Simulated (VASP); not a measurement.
# HgTe2 (P4/nmm) in VASP: notebook, part 2 of 2

VASP 6.6.1. The steps go on from the part before.

## 4. Relaxation of cell and atoms, PBE

This run uses another cell than the first one, of 28.02 Å³/atom, 0.768 times its volume.

File INCAR:

```
SYSTEM = HgTe2
PREC = Accurate
ENCUT = 600
EDIFF = 1E-7
ISMEAR = 0
SIGMA = 0.1
LREAL = .FALSE.
LASPH = .TRUE.
NELM = 100
ALGO = Normal
ISIF = 3
LWAVE = .FALSE.
LCHARG = .FALSE.
GGA = PE
IBRION = 2
NSW = 90
EDIFFG = -0.04
```

File KPOINTS:

```
regular mesh
0
G
  4 4 4
  0 0 0
```

File POSCAR:

```
HgTe2
1.0
    4.7940002593      0.0000000000      0.0000000000
    0.0000000000      4.7940002593      0.0000000000
    0.0000000000      0.0000000000      7.3146932815
Hg Te
2 4
Direct
    0.0000000000      0.5000000000      0.7000000000
    0.5000000000      0.0000000000      0.3000000000
    0.0000000000      0.0000000000      0.0000000000
    0.5000000000      0.5000000000      0.0000000000
    0.0000000000      0.5000000000      0.2700000000
    0.5000000000      0.0000000000      0.7300000000
```

Launch:

```
cat potpaw_PBE.64/Hg/POTCAR potpaw_PBE.64/Te/POTCAR > POTCAR
mpirun -np 1 vasp_std > vasp.out
```

It took 28 min on 1 thread of Intel Xeon 6975P-C (Granite Rapids), shared host; peak memory 0.37 GiB.

It converged, with:

* Free energy: -12.3966 eV
* Relaxed volume: 39.25 Å³/atom
* Relaxed cell: a = 6.147 Å, b = 6.147 Å, c = 6.232 Å, α = 90.00°, β = 90.00°, γ = 90.00°
* Space group after relaxing (to 0.05 Å): P4/nmm (No. 129)
* Energy gained by relaxing: 391.0 meV/atom
* Ionic steps: 51
* Pressure after relaxing: -0.1 GPa
* Largest force after relaxing: 0.036 eV/Å

Forces in eV/Å, atoms in the order of the input:
```
Hg   0.000  0.000 -0.029
Hg   0.000  0.000  0.029
Te   0.000  0.000  0.000
Te   0.000  0.000  0.000
Te   0.000  0.000 -0.036
Te   0.000  0.000  0.036
```

Step by step:
```
step  energy change (eV)  largest force (eV/Å)  pressure (GPa)  volume (Å³)
   1              0.0000                1.0841            5.77       168.11
   3             -0.4455                0.2566           -0.57       191.06
   5             -0.7484                0.5508            0.67       186.86
   7             -0.9089                1.0839            0.28       195.52
   9             -0.9281                1.3674            0.32       198.26
  11             -1.0607                1.2346           -0.36       203.70
  13             -1.1235                1.1345           -0.95       209.62
  15             -1.3343                0.4002           -0.77       205.37
  17             -1.3604                0.1374           -0.38       202.99
  19             -1.3655                0.1207           -0.14       201.79
  21             -1.3676                0.1223            0.19       200.28
  23             -1.3751                0.1559            0.12       201.46
  25             -1.3749                0.4907           -0.09       206.70
  27             -1.3831                0.3376            0.01       204.19
  29             -1.3940                0.3686           -0.09       205.54
  31             -1.4297                0.3633           -0.50       211.01
  33             -1.6223                0.5920           -1.25       233.51
  35             -1.6365                0.4904           -1.51       237.72
  37             -1.6549                0.4266           -1.61       239.47
  39             -1.6841                0.4800           -2.04       247.40
  41             -1.8123                0.5239           -1.80       244.85
  43             -2.1567                0.7155           -0.17       233.35
  45             -2.1829                0.7681            0.74       228.99
  47             -2.3209                0.2472            0.00       235.82
  49             -2.3280                0.1429           -0.11       237.91
  51             -2.3458                0.0358           -0.14       235.52
```

Final structure:
```yaml
crystal:
  lattice:
    - [6.14733, 0.00000, 0.00000]
    - [0.00000, 6.14733, 0.00000]
    - [0.00000, 0.00000, 6.23246]
  atoms:
    - { symbol: Hg, position: [0.00000, 0.50000, 0.53984] }
    - { symbol: Hg, position: [0.50000, 0.00000, 0.46016] }
    - { symbol: Te, position: [0.00000, 0.00000, 0.00000] }
    - { symbol: Te, position: [0.50000, 0.50000, 0.00000] }
    - { symbol: Te, position: [0.00000, 0.50000, 0.04217] }
    - { symbol: Te, position: [0.50000, 0.00000, 0.95783] }
```

Levels at points of the mesh, in eV from the Fermi level:
```csv
k point,band 21,band 22,band 23,band 24,band 25,band 26,band 27,band 28
"(0.00, 0.00, 0.00)",-2.17,-1.62,-0.90,0.41,2.61,2.61,3.24,3.24
"(0.50, 0.00, 0.00)",-1.88,-1.88,-0.70,-0.70,0.08,0.08,3.32,3.32
"(0.50, 0.50, 0.00)",-1.26,-1.26,-1.09,-1.09,-0.91,-0.91,-0.73,-0.73
"(0.00, 0.00, 0.50)",-0.98,-0.52,1.42,1.67,1.78,1.78,3.09,3.09
"(0.50, 0.00, 0.50)",-1.04,-1.04,0.01,0.01,1.36,1.36,2.70,2.70
"(0.50, 0.50, 0.50)",-1.07,-1.07,-0.94,-0.94,-0.87,-0.87,1.46,1.46
```

Caveat: the volume moved by over 15 % at a fixed basis, so the end points are rough; the bands computed are all filled at some k points, so no gap is given; spin-orbit coupling is left out, which moves the levels of the heavy elements.

## 5. Single point, PBE

This run uses another cell than the first one, of 36.11 Å³/atom, 0.990 times its volume.

File INCAR:

```
SYSTEM = HgTe2
PREC = Accurate
ENCUT = 520
EDIFF = 1E-6
ISMEAR = 0
SIGMA = 0.1
LREAL = .False.
LASPH = .True.
NELM = 80
ALGO = Normal
ISIF = 2
LWAVE = .False.
LCHARG = .False.
GGA = PE
NBANDS = 33
```

File KPOINTS:

```
regular mesh
0
Gamma
  8 8 4
  0 0 0
```

File POSCAR:

```
HgTe2
1.0
    4.9067609659      0.0000000000      0.0000000000
    0.0000000000      4.9067609659      0.0000000000
    0.0000000000      0.0000000000      9.0000887855
Hg Te
2 4
Direct
    0.0000000000      0.5000000000      0.8002776428
    0.5000000000      0.0000000000      0.1997223572
    0.0000000000      0.0000000000      0.0000000000
    0.5000000000      0.5000000000      0.0000000000
    0.0000000000      0.5000000000      0.4993170266
    0.5000000000      0.0000000000      0.5006829734
```

Launch:

```
cat potpaw_PBE.64/Hg/POTCAR potpaw_PBE.64/Te/POTCAR > POTCAR
mpirun -np 1 vasp_std > vasp.out
```

Run time: 92 s. Hardware: 1 thread of Intel Xeon 6975P-C (Granite Rapids), shared host; peak memory 0.44 GiB.

It converged, with:

| Quantity | Value |
| --- | --- |
| Free energy | -12.2131 eV |
| Pressure | 0.0 GPa |
| Largest force | 0.020 eV/Å |
| Band gap on the k mesh | zero (band 24 reaches 4.72 eV, above the bottom of band 25 at 2.32 eV) |

Forces in eV/Å, atoms in the order of the input:
```
Hg   0.000  0.000  0.003
Hg   0.000  0.000 -0.003
Te   0.000  0.000  0.000
Te   0.000  0.000  0.000
Te   0.000  0.000 -0.020
Te   0.000  0.000  0.020
```

Stress tensor (GPa, compression positive):
```
-0.03  0.00  0.00
 0.00 -0.03  0.00
 0.00  0.00  0.11
```

Levels at points of the mesh, in eV from the Fermi level:
```
           k point  band 21  band 22  band 23  band 24  band 25  band 26  band 27  band 28
(0.00, 0.00, 0.00)    -2.52    -0.41     0.21     0.21     0.34     0.59     1.16     1.16
(0.50, 0.00, 0.00)    -1.76    -1.76    -1.37    -1.37    -1.33    -1.33     1.40     1.40
(0.50, 0.50, 0.00)    -2.57    -2.57     1.03     1.03     1.51     1.51     1.89     1.89
(0.00, 0.00, 0.50)    -1.31    -0.41     0.36     0.38     0.38     0.89     1.07     1.07
(0.50, 0.00, 0.50)    -2.12    -2.12    -1.39    -1.39    -1.37    -1.37     1.77     1.77
(0.50, 0.50, 0.50)    -2.26    -2.26     0.44     0.44     1.51     1.51     1.83     1.83
```

Caveat: spin-orbit coupling is left out, which moves the levels of the heavy elements.

## 6. Summary

```csv
task,cell,k mesh,cutoff (eV),gap on the mesh (eV),pressure (GPa),largest force (eV/Å)
single point,"a = 4.941, b = 4.941, c = 8.963 Å, 6 atoms",4 × 4 × 4,520,none,-0.2,0.05
single point,"a = 4.794, b = 4.794, c = 7.315 Å, 6 atoms",4 × 4 × 4,520,none,5.7,1.08
relaxation of cell and atoms,"relaxed from a = 4.794, b = 4.794, c = 7.315 Å, 6 atoms",4 × 4 × 4,600,-,-0.1,0.04
single point,"a = 4.907, b = 4.907, c = 9.000 Å, 6 atoms",8 × 8 × 4,520,none,0.0,0.02
```

Alike in all rows: level PBE; potentials or basis VASP PAW PBE potentials, release 64 (Hg, Te); no spin polarisation; smearing gaussian 0.1 eV.

Caveats: spin-orbit coupling is left out, which moves the levels of the heavy elements; forces of over 1 eV/Å act on the atoms, so gaps and moduli don't describe the material at rest (some runs); the volume moved by over 15 % at a fixed basis, so the end points are rough (some runs); the bands computed are all filled at some k points, so no gap is given (some runs).

Absolute energies hang on the potentials; compare differences alone.

Follow-up:

The output of one of the VASP runs behind these results (HgTe2, PBE, 4×4×4 mesh) holds a warning:

```
Your highest band is occupied at some k-points! Unless you are
performing a calculation for an insulator or semiconductor, without
unoccupied bands, you have included TOO FEW BANDS!! Please increase
the parameter NBANDS in file INCAR to ensure that the highest band [...]
```

With 28 bands the highest one wasn't always empty. A run without an empty band can't tell whether further states should be occupied, and if they should, its results are off.

The run was repeated with this line in the INCAR, all else as before:

```
NBANDS = 40
```

The warning no longer appears.

|  | first run | second run |
| --- | --- | --- |
| energy per atom, σ → 0 (eV) | -2.0645 | -2.0656 |
| relaxed volume per atom (Å³) | 39.25 | 39.14 |
| relaxed length of the first cell vector (Å) | 6.147 | 6.147 |
| relaxed length of the third cell vector (Å) | 6.232 | 6.215 |

Here the values hardly move, which could only be known by checking.

Both runs used VASP 6.6.1, the later one in a build with local bug fixes. The second took 77 min on one core of an Intel Xeon 6975P-C, on a shared host.
